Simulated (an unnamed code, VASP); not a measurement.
## W2N in two plane-wave programs

One calculation is typed for both programs; each brings its own data sets. How far apart do they land? The cell is taken from a series of runs on this material, whose earlier steps may have relaxed, scaled, displaced or heated it; both programs get it as it stands.

Main program and level: unnamed code; plane waves, with VASP 6.6.1 beside it; PBEsol.

### Step 1. Starting point

The cell holds 3 atoms: 1 N and 2 W. Its edges and angles: a = 2.757 Å, b = 2.757 Å, c = 28.600 Å, α = 90.0°, β = 90.0°, γ = 120.0°. Vacuum lies along c.

Coordinates:

```cif
data_structure
_symmetry_space_group_name_H-M 'P 1'
_symmetry_Int_Tables_number 1
_cell_length_a 2.7572
_cell_length_b 2.7572
_cell_length_c 28.6000
_cell_angle_alpha 90.000
_cell_angle_beta 90.000
_cell_angle_gamma 120.000
_cell_volume 188.30
loop_
_atom_site_label
_atom_site_type_symbol
_atom_site_fract_x
_atom_site_fract_y
_atom_site_fract_z
_atom_site_occupancy
N1 N 0.00000 0.00000 0.34965 1
W2 W 0.33333 0.66667 0.39991 1
W3 W 0.66667 0.33333 0.29939 1
```

### Step 2. VASP: zone-centre phonons, PBEsol

Second derivatives magnify differences that forces hide, and they need a tight electronic threshold.

Lines of VASP's logs that name or quote its potential files are left out.

INCAR reads:

```
SYSTEM = W2N
PREC = Accurate
ENCUT = 600
EDIFF = 1E-08
NELM = 120
ISMEAR = 1
SIGMA = 0.15
LREAL = .FALSE.
ALGO = Normal
GGA = PS
NBANDS = 14
LASPH = .TRUE.
LORBIT = 11
LWAVE = .FALSE.
LCHARG = .FALSE.
ISIF = 2
LDIPOL = .TRUE.
IDIPOL = 3
DIPOL = 0.5 0.5 0.35
LVHAR = .TRUE.
IBRION = 8
GGA_COMPAT = .FALSE.
NELMDL = -8
KPAR = 2
```

POSCAR reads:

```
W2N
1.0
    2.7572366177      0.0000000000      0.0000000000
   -1.3786183089      2.3878369552      0.0000000000
    0.0000000000      0.0000000000     28.6000000000
N W
1 2
Direct
    0.0000000000      0.0000000000      0.3496503497
    0.3333333333      0.6666666667      0.3999103818
    0.6666666667      0.3333333333      0.2993903176
```

KPOINTS reads:

```
Automatic mesh
0
Gamma
18 18 1
0 0 0
```

PAW data sets: N and W (PBE family, release 64).

Started as:

```sh
$ mpirun -np 2 vasp_std
```

Numbers of over 12 decimals in the logs are rounded to 6 here.

What it wrote:

```text
[banner, memory and clock lines left out]
running    2 mpi-ranks, on    1 nodes
 distrk:  each k-point on    1 cores,    2 groups
 distr:  one band on    1 cores,    1 groups

 POSCAR found type information on POSCAR N W
 POSCAR found :  2 types and       3 ions
|                                                                             |
|               ----> ADVICE to this user running VASP <----                  |
|                                                                             |
|     You enforced a specific xc type in the INCAR file but a different       |
|     [... a line on the potential file left out ...]
|     I HOPE YOU KNOW WHAT YOU ARE DOING!                                     |
|                                                                             |

 LDA part: xc-table for (Slater+PW92), standard interpolation
 POSCAR, INCAR and KPOINTS ok, starting setup
 FFT: planning ... GRIDC
 FFT: planning ... GRID_SOFT
 FFT: planning ... GRID
 WAVECAR not read
 entering main loop
       N       E                     dE             d eps       ncg     rms          rms(c)
DAV:   1     0.127138971472E+03    0.12714E+03   -0.60653E+03  1036   0.968E+02
DAV:   2    -0.203911547815E+02   -0.14753E+03   -0.14021E+03  1854   0.205E+02
DAV:   3    -0.365140367113E+02   -0.16123E+02   -0.15775E+02  1456   0.816E+01
DAV:   4    -0.370347249558E+02   -0.52069E+00   -0.51625E+00  1490   0.170E+01
DAV:   5    -0.370494817717E+02   -0.14757E-01   -0.14747E-01  1478   0.236E+00
DAV:   6    -0.370500112273E+02   -0.52946E-03   -0.52938E-03  1612   0.390E-01
DAV:   7    -0.370500174149E+02   -0.61876E-05   -0.61877E-05  1468   0.394E-02
DAV:   8    -0.370500175949E+02   -0.18001E-06   -0.18004E-06  1600   0.514E-03    0.353E+01
DAV:   9    -0.340838548491E+02    0.29662E+01   -0.12786E+01  1542   0.260E+01    0.145E+01
DAV:  10    -0.337124496988E+02    0.37141E+00   -0.23147E+00  1426   0.125E+01    0.749E+00
DAV:  11    -0.336116946592E+02    0.10076E+00   -0.46301E-01  1472   0.565E+00    0.925E-01
DAV:  12    -0.336038859646E+02    0.78087E-02   -0.42050E-02  1348   0.160E+00    0.621E-01
DAV:  13    -0.336031905386E+02    0.69543E-03   -0.39960E-03  1438   0.498E-01    0.894E-02
DAV:  14    -0.336031137299E+02    0.76809E-04   -0.47740E-04  1448   0.182E-01    0.427E-02
[...]
DAV:  22    -0.336032777833E+02   -0.70994E-05   -0.26524E-07  1124   0.140E-03    0.212E-04
DAV:  23    -0.336032823824E+02   -0.45991E-05   -0.18471E-07  1118   0.879E-04    0.206E-04
DAV:  24    -0.336032833345E+02   -0.95209E-06   -0.20526E-08  1046   0.436E-04    0.646E-05
DAV:  25    -0.336032838805E+02   -0.54605E-06   -0.12990E-08   926   0.334E-04    0.119E-04
DAV:  26    -0.336032839732E+02   -0.92678E-07   -0.18841E-09   844   0.145E-04    0.643E-05
DAV:  27    -0.336032839916E+02   -0.18363E-07   -0.24758E-10   626   0.654E-05    0.179E-05
DAV:  28    -0.336032840119E+02   -0.20323E-07   -0.28191E-10   698   0.524E-05    0.618E-06
DAV:  29    -0.336032840124E+02   -0.46794E-09   -0.13207E-11   572   0.206E-05
   1 F= -.33603284E+02 E0= -.33603401E+02  d E =0.351109E-03
 Linear response reoptimize wavefunctions to high precision
DAV:   1    -0.336032840135E+02   -0.11764E-08    0.96147E-12   704   0.132E-05
DAV:   2    -0.336032840136E+02   -0.18190E-10    0.29688E-11   572   0.642E-06
 Linear response DOF=           4
 Linear response progress:
  Degree of freedom:   1/  4
       N       E                     dE             d eps       ncg     rms          rms(c)
RMM:   1    -0.223186926468E+00   -0.22319E+00    0.18831E-01  5766   0.315E+00
RMM:   2    -0.223806047531E+00   -0.61912E-03   -0.96748E-03  4113   0.691E-01    0.258E-01
RMM:   3    -0.224840601281E+00   -0.10346E-02   -0.12210E-03  4229   0.203E-01    0.142E-01
RMM:   4    -0.226336644056E+00   -0.14960E-02   -0.54171E-04  3903   0.151E-01    0.256E-02
RMM:   5    -0.226248968678E+00    0.87675E-04   -0.36903E-05  4560   0.402E-02    0.434E-03
RMM:   6    -0.226193994127E+00    0.54975E-04   -0.25320E-06  4556   0.865E-03    0.102E-03
RMM:   7    -0.226183083438E+00    0.10911E-04    0.27849E-08  4721   0.184E-03    0.394E-04
RMM:   8    -0.226182253450E+00    0.82999E-06   -0.59504E-08  4856   0.465E-04    0.883E-05
RMM:   9    -0.226182352719E+00   -0.99269E-07   -0.12762E-08  4878   0.168E-04    0.306E-05
RMM:  10    -0.226182307994E+00    0.44724E-07   -0.42753E-08  4942   0.878E-05    0.968E-06
RMM:  11    -0.226182281394E+00    0.26600E-07   -0.25255E-08  4815   0.616E-05    0.354E-06
RMM:  12    -0.226182319086E+00   -0.37692E-07   -0.34201E-08  4634   0.527E-05    0.959E-07
RMM:  13    -0.226182320828E+00   -0.17415E-08   -0.17799E-08  4302   0.476E-05    0.541E-07
 first order change of Fermi-energy   0.39515E-02
 force on displaced ion       1 direction 1 :  -6.024   0.000   0.000
 Linear response progress:
  Degree of freedom:   2/  4
       N       E                     dE             d eps       ncg     rms          rms(c)
RMM:   1    -0.289419850933E+00   -0.28942E+00    0.15026E-01  2678   0.362E+00
RMM:   2    -0.294611705202E+00   -0.51919E-02   -0.13877E-02  1640   0.946E-01    0.945E-01
RMM:   3    -0.536167550784E+00   -0.24156E+00   -0.23187E-01  2226   0.191E+00    0.223E+00
RMM:   4    -0.270392354740E+00    0.26578E+00   -0.13531E-01  2110   0.156E+00    0.418E-01
RMM:   5    -0.270843101359E+00   -0.45075E-03   -0.29124E-03  1711   0.292E-01    0.139E-01
RMM:   6    -0.270661886823E+00    0.18121E-03   -0.31148E-04  1620   0.956E-02    0.181E-02
RMM:   7    -0.270531136270E+00    0.13075E-03   -0.21235E-05  1785   0.212E-02    0.772E-03
RMM:   8    -0.270519431255E+00    0.11705E-04   -0.50360E-06  1768   0.839E-03    0.329E-03
RMM:   9    -0.270539385874E+00   -0.19955E-04   -0.22998E-06  1829   0.403E-03    0.130E-03
RMM:  10    -0.270563806639E+00   -0.24421E-04   -0.34975E-06  1786   0.375E-03    0.783E-04
RMM:  11    -0.270565901438E+00   -0.20948E-05   -0.10758E-06  1893   0.222E-03    0.400E-04
RMM:  12    -0.270563748788E+00    0.21527E-05   -0.17076E-06  1898   0.156E-03    0.321E-04
RMM:  13    -0.270559466496E+00    0.42823E-05   -0.19758E-07  1885   0.116E-03    0.124E-04
RMM:  14    -0.270557454950E+00    0.20115E-05    0.61198E-07  1878   0.412E-04    0.687E-05
RMM:  15    -0.270556042798E+00    0.14122E-05   -0.13964E-07  1882   0.416E-04    0.271E-05
RMM:  16    -0.270555622783E+00    0.42001E-06   -0.10296E-07  1864   0.175E-04    0.192E-05
RMM:  17    -0.270555650173E+00   -0.27389E-07   -0.11244E-07  1886   0.951E-05    0.129E-05
RMM:  18    -0.270555917242E+00   -0.26707E-06   -0.37246E-10  1843   0.774E-05    0.113E-05
RMM:  19    -0.270556223239E+00   -0.30600E-06    0.37551E-08  1800   0.603E-05    0.953E-06
RMM:  20    -0.270556447830E+00   -0.22459E-06   -0.49794E-09  1797   0.428E-05    0.432E-06
RMM:  21    -0.270556622278E+00   -0.17445E-06   -0.16657E-08  1780   0.379E-05    0.204E-06
RMM:  22    -0.270556658634E+00   -0.36357E-07   -0.88372E-09  1838   0.303E-05    0.361E-07
RMM:  23    -0.270556662597E+00   -0.39629E-08    0.32974E-09  1518   0.285E-05    0.156E-07
 first order change of Fermi-energy  -0.43565E-01
 force on displaced ion       1 direction 3 :  -0.000  -0.000 -16.021
 Linear response progress:
  Degree of freedom:   3/  4
       N       E                     dE             d eps       ncg     rms          rms(c)
RMM:   1    -0.110216108889E+00   -0.11022E+00   -0.99581E-02  7904   0.204E+00
RMM:   2    -0.107294379011E+00    0.29217E-02   -0.42209E-03  7090   0.430E-01    0.204E-01
RMM:   3    -0.106201710513E+00    0.10927E-02   -0.62134E-04  7511   0.135E-01    0.121E-01
RMM:   4    -0.105601360075E+00    0.60035E-03   -0.66342E-04  7405   0.155E-01    0.202E-02
RMM:   5    -0.105616740817E+00   -0.15381E-04   -0.31301E-05  8376   0.215E-02    0.456E-03
RMM:   6    -0.105618208368E+00   -0.14676E-05   -0.33592E-06  8257   0.764E-03    0.521E-03
RMM:   7    -0.105617368202E+00    0.84017E-06   -0.55165E-07  7897   0.393E-03    0.780E-04
RMM:   8    -0.105616951058E+00    0.41714E-06   -0.16846E-07  8769   0.124E-03    0.196E-04
RMM:   9    -0.105616679572E+00    0.27149E-06    0.24273E-08  8821   0.321E-04    0.801E-05
RMM:  10    -0.105616575867E+00    0.10370E-06   -0.53678E-08  8768   0.128E-04    0.200E-05
RMM:  11    -0.105616566207E+00    0.96600E-08   -0.27560E-08  9087   0.570E-05    0.492E-06
 first order change of Fermi-energy   0.18479E-03
 force on displaced ion       2 direction 1 :  -4.642   0.001   0.001
 Linear response progress:
  Degree of freedom:   4/  4
       N       E                     dE             d eps       ncg     rms          rms(c)
RMM:   1    -0.191141119848E+00   -0.19114E+00    0.29862E-02  2759   0.297E+00
RMM:   2    -0.185666863494E+00    0.54743E-02   -0.14117E-02  1668   0.110E+00    0.900E-01
RMM:   3    -0.533193376797E+00   -0.34753E+00   -0.32401E-01  2277   0.231E+00    0.278E+00
RMM:   4    -0.151072508651E+00    0.38212E+00   -0.15773E-01  2041   0.170E+00    0.338E-01
RMM:   5    -0.150420689290E+00    0.65182E-03   -0.38678E-03  1835   0.307E-01    0.836E-02
RMM:   6    -0.150642036202E+00   -0.22135E-03   -0.18119E-04  1773   0.732E-02    0.260E-02
RMM:   7    -0.150730055728E+00   -0.88020E-04   -0.19574E-05  1823   0.266E-02    0.116E-02
RMM:   8    -0.150786135846E+00   -0.56080E-04   -0.42656E-06  1888   0.988E-03    0.423E-03
RMM:   9    -0.150832172275E+00   -0.46036E-04    0.20366E-06  1902   0.506E-03    0.228E-03
RMM:  10    -0.150882562455E+00   -0.50390E-04    0.37683E-06  1834   0.454E-03    0.980E-04
RMM:  11    -0.150889873854E+00   -0.73114E-05   -0.20025E-06  1908   0.277E-03    0.579E-04
RMM:  12    -0.150896857619E+00   -0.69838E-05    0.67890E-07  1841   0.185E-03    0.297E-04
RMM:  13    -0.150892320631E+00    0.45370E-05   -0.12564E-06  1887   0.138E-03    0.165E-04
RMM:  14    -0.150888705948E+00    0.36147E-05   -0.17126E-07  1862   0.788E-04    0.717E-05
RMM:  15    -0.150887782841E+00    0.92311E-06    0.10974E-06  1849   0.334E-04    0.543E-05
RMM:  16    -0.150886811058E+00    0.97178E-06   -0.32489E-07  1865   0.272E-04    0.200E-05
RMM:  17    -0.150886609490E+00    0.20157E-06    0.60008E-07  1853   0.138E-04    0.135E-05
RMM:  18    -0.150886894586E+00   -0.28510E-06    0.37448E-08  1847   0.836E-05    0.164E-05
RMM:  19    -0.150887162108E+00   -0.26752E-06   -0.12707E-07  1874   0.573E-05    0.121E-05
RMM:  20    -0.150887604352E+00   -0.44224E-06    0.44249E-08  1824   0.464E-05    0.705E-06
RMM:  21    -0.150887890805E+00   -0.28645E-06    0.24522E-08  1951   0.324E-05    0.317E-06
RMM:  22    -0.150888058918E+00   -0.16811E-06   -0.12522E-09  1736   0.286E-05    0.933E-07
RMM:  23    -0.150888066154E+00   -0.72365E-08    0.12018E-08  1675   0.227E-05    0.444E-07
 first order change of Fermi-energy  -0.32365E+00
 force on displaced ion       2 direction 3 :  -0.000  -0.000 -14.647
 Linear response finished
```

Hardware: 2 MPI ranks of Intel Xeon 6975P-C (Granite Rapids), shared host.

From OUTCAR (step 2):

```text
ion  position               nearest neighbor table
   1  0.000  0.000  0.350-   2 2.14   3 2.14   3 2.14   2 2.14   3 2.14   2 2.14
   2  0.333  0.667  0.400-   1 2.14   1 2.14   1 2.14   3 3.29   3 3.29   3 3.29
   3  0.667  0.333  0.299-   1 2.14   1 2.14   1 2.14   2 3.29   2 3.29   2 3.29

  LATTYP: Found a hexagonal cell.
 ALAT       =     2.7572366177
 C/A-ratio  =    10.3727042563

 Subroutine GETGRP returns: Found 12 space group operations
 (whereof  6 operations were pure point group operations)

The static configuration has the point symmetry C_3v.
 The point group associated with its full space group is D_3d.

 Found     37 irreducible k-points:

   k-points           NKPTS =     37   k-points in BZ     NKDIM =     37   number of bands    NBANDS=     14

   dimension x,y,z NGX =    24 NGY =   24 NGZ =  240
   dimension x,y,z NGXF=    48 NGYF=   48 NGZF=  480

   ENCUT  =  600.0 eV  44.10 Ry    6.64 a.u.   5.51  5.51 57.12*2*pi/ulx,y,z

   NELECT =      17.0000    total number of electrons

 k-points in reciprocal lattice and weights: Automatic mesh
   0.00000000  0.00000000  0.00000000       0.003
   0.05555556 -0.00000000  0.00000000       0.019
   0.11111111 -0.00000000  0.00000000       0.019
   0.16666667 -0.00000000  0.00000000       0.019
   0.22222222  0.00000000  0.00000000       0.019
   0.27777778 -0.00000000  0.00000000       0.019
   0.33333333 -0.00000000  0.00000000       0.019
   0.38888889 -0.00000000  0.00000000       0.019
   0.44444444  0.00000000  0.00000000       0.019
[...]
0.33333333  0.27777778  0.00000000       0.037
   0.33333333  0.33333333  0.00000000       0.006

 dipolmoment           0.000000      0.000000     -0.000000 electrons x Angstroem

 average (electrostatic) potential at core
       1 -73.3360       2 -48.5484       3 -48.5484

  Total       -0.4244331     -0.4244331      0.0716786      0.0000000      0.0000000     -0.0000000
  in kB       -3.6113955     -3.6113955      0.6098958      0.0000000      0.0000000     -0.0000000
  external PRESSURE =      -2.2042984 kB  Pullay stress =       0.0000000 kB

  energy-cutoff  :      600.00
  volume of cell :      188.30
      direct lattice vectors                 reciprocal lattice vectors
     2.757236618  0.000000000  0.000000000     0.362681967  0.209394531  0.000000000
    -1.378618309  2.387836955  0.000000000     0.000000000  0.418789063  0.000000000
     0.000000000  0.000000000 28.600000000     0.000000000  0.000000000  0.034965035

 POSITION                                       TOTAL-FORCE (eV/Angst)
 -----------------------------------------------------------------------------------
      0.00000      0.00000     10.00000        -0.000000      0.000000      0.000000
     -0.00000      1.59189     11.43744         0.000000      0.000000      0.036993
      1.37862      0.79595      8.56256        -0.000000      0.000000     -0.036993
 -----------------------------------------------------------------------------------
    total drift:                               -0.000000     -0.000000     -0.000016

 Eigenvectors and eigenvalues of the dynamical matrix
 ----------------------------------------------------

   1 f  =   17.315217 THz   108.794718 2PiTHz  577.573472 cm-1    71.609952 meV
             X         Y         Z           dx          dy          dz
      0.000000  0.000000 10.000000     0.000000   -0.000000    0.965971
     -0.000000  1.591891 11.437437     0.000000   -0.000000   -0.182894
      1.378618  0.795946  8.562563    -0.000000    0.000000   -0.182894

   2 f  =   10.447517 THz    65.643684 2PiTHz  348.491648 cm-1    43.207438 meV
             X         Y         Z           dx          dy          dz
      0.000000  0.000000 10.000000    -0.502051    0.843429    0.000000
     -0.000000  1.591891 11.437437     0.069167   -0.116198   -0.000000
      1.378618  0.795946  8.562563     0.069167   -0.116198   -0.000000

   3 f  =   10.447517 THz    65.643684 2PiTHz  348.491648 cm-1    43.207438 meV
             X         Y         Z           dx          dy          dz
      0.000000  0.000000 10.000000    -0.843429   -0.502051   -0.000000
     -0.000000  1.591891 11.437437     0.116198    0.069167    0.000000
      1.378618  0.795946  8.562563     0.116198    0.069167    0.000000

   4 f  =    4.496246 THz    28.250744 2PiTHz  149.978608 cm-1    18.594969 meV
             X         Y         Z           dx          dy          dz
      0.000000  0.000000 10.000000    -0.000000    0.000000   -0.000000
     -0.000000  1.591891 11.437437     0.000000   -0.000000   -0.707107
      1.378618  0.795946  8.562563    -0.000000    0.000000    0.707107

   5 f  =    2.889778 THz    18.157013 2PiTHz   96.392631 cm-1    11.951158 meV
             X         Y         Z           dx          dy          dz
      0.000000  0.000000 10.000000     0.000000    0.000000   -0.000000
     -0.000000  1.591891 11.437437    -0.361696    0.607599   -0.000000
      1.378618  0.795946  8.562563     0.361696   -0.607599    0.000000

   6 f  =    2.889778 THz    18.157013 2PiTHz   96.392631 cm-1    11.951158 meV
             X         Y         Z           dx          dy          dz
      0.000000  0.000000 10.000000    -0.000000   -0.000000    0.000000
     -0.000000  1.591891 11.437437    -0.607599   -0.361696    0.000000
      1.378618  0.795946  8.562563     0.607599    0.361696   -0.000000

   7 f/i=    0.003010 THz     0.018911 2PiTHz    0.100396 cm-1     0.012448 meV
             X         Y         Z           dx          dy          dz
      0.000000  0.000000 10.000000    -0.184371   -0.050790   -0.000000
     -0.000000  1.591891 11.437437    -0.669131   -0.184329   -0.000000
      1.378618  0.795946  8.562563    -0.669131   -0.184329   -0.000000

   8 f/i=    0.003010 THz     0.018911 2PiTHz    0.100396 cm-1     0.012448 meV
             X         Y         Z           dx          dy          dz
      0.000000  0.000000 10.000000     0.050790   -0.184371    0.000000
     -0.000000  1.591891 11.437437     0.184329   -0.669131    0.000000
      1.378618  0.795946  8.562563     0.184329   -0.669131    0.000000

   9 f/i=    1.195132 THz     7.509234 2PiTHz   39.865303 cm-1     4.942665 meV
             X         Y         Z           dx          dy          dz
      0.000000  0.000000 10.000000    -0.000000    0.000000    0.258651
     -0.000000  1.591891 11.437437    -0.000000    0.000000    0.683045
      1.378618  0.795946  8.562563    -0.000000    0.000000    0.683045

 ELASTIC MODULI CONTR FROM IONIC RELAXATION (kBar)
 Direction    XX          YY          ZZ          XY          YZ          ZX
 --------------------------------------------------------------------------------
 XX        -365.6257   -329.6770   -429.9354      0.0000     40.4056     -0.0000
 YY        -329.6770   -365.6257   -429.9354      0.0000    -40.4056      0.0000
 ZZ        -429.9354   -429.9354   -531.6949      0.0000      0.0000      0.0000
 XY           0.0000      0.0000      0.0000    -17.9744      0.0000     53.5373
 YZ          40.4056    -40.4056      0.0000      0.0000    -90.8300      0.0000
 ZX          -0.0000      0.0000      0.0000     53.5373      0.0000   -159.4625
 --------------------------------------------------------------------------------

 vacuum level on the upper side and lower side of the slab         2.761         2.761
```

This run has no spin polarisation, so a moment on W, if there is one, isn't seen. Its electron count is odd, so without a moment it is a metal by construction. Energies printed during the response cycles are not total energies of the cell. The PAW data sets were made with PBE, which is usual practice but a small mismatch for other functionals. The data set W keeps the semicore shell frozen, which is cheaper and a little less accurate.

### Going back: the dipole correction in a response run

The input of VASP's phonon run in step 2 combines linear response (IBRION = 8) with the dipole correction (LDIPOL). VASP doesn't warn of that, but in this version the combination can spoil the modes that move atoms along the normal. The modes show it: a free slab can be moved in any direction at no cost, so three of them must be zero, yet only two lie within 10 cm⁻¹ of zero.

The rerun leaves the dipole correction out. Changes to INCAR:

```diff
-LDIPOL = .TRUE.
-IDIPOL = 3
-DIPOL = 0.5 0.5 0.35
-LVHAR = .TRUE.
-KPAR = 2
+KPAR = 4
```

KPAR shares the k points among the ranks. The runs side by side:

| run | LDIPOL |
| --- | --- |
| first run | on |
| rerun | off |
| finite displacements | on |

The modes in cm⁻¹, with imaginary ones negative and each column sorted, so that a row need not be the same vibration throughout:

| no. | first run | rerun | finite displacements |
| --- | --- | --- | --- |
| 1 | -39.9 | -0.1 | 0.0 |
| 2 | -0.1 | -0.1 | 0.0 |
| 3 | -0.1 | 0.0 | 0.0 |
| 4 | 96.4 | 96.4 | 96.3 |
| 5 | 96.4 | 96.4 | 96.3 |
| 6 | 150.0 | 150.0 | 150.0 |
| 7 | 348.5 | 348.5 | 348.3 |
| 8 | 348.5 | 348.5 | 348.3 |
| 9 | 577.6 | 628.1 | 628.6 |

Finite displacements (IBRION = 6) are an independent check, and do work with the dipole correction. Row by row, the rerun and that check differ by at most 0.5 cm⁻¹. The first run was on 2 MPI ranks of Intel Xeon 6975P-C (Granite Rapids), shared host. The new runs used another build of VASP 6.6.1, on 4 MPI ranks of AMD EPYC (Zen 4) in a virtual machine, shared host.

Row by row, the first run and the rerun differ most at no. 1 (-39.9 against -0.1 cm⁻¹) and no. 9 (577.6 against 628.1 cm⁻¹). The new values replace the first ones. The other numbers above are still those of the first settings.

(Continued in part 2 of 2.)

[Lines on the potential files, build, host, timing and source positions are cut from VASP's logs without a mark.]

[Logs are printed without paths, hosts, clocks, repeated set-up lines and the standing remarks that a program may print on its own settings, such as how far it seeks lower states.]

[Hosts, paths, dates, database ids (printed as entryN), source tags and the programs' standing remarks are cut or masked in the printed files.]

[VASP runs that did not converge can be left out without a line of their own.]
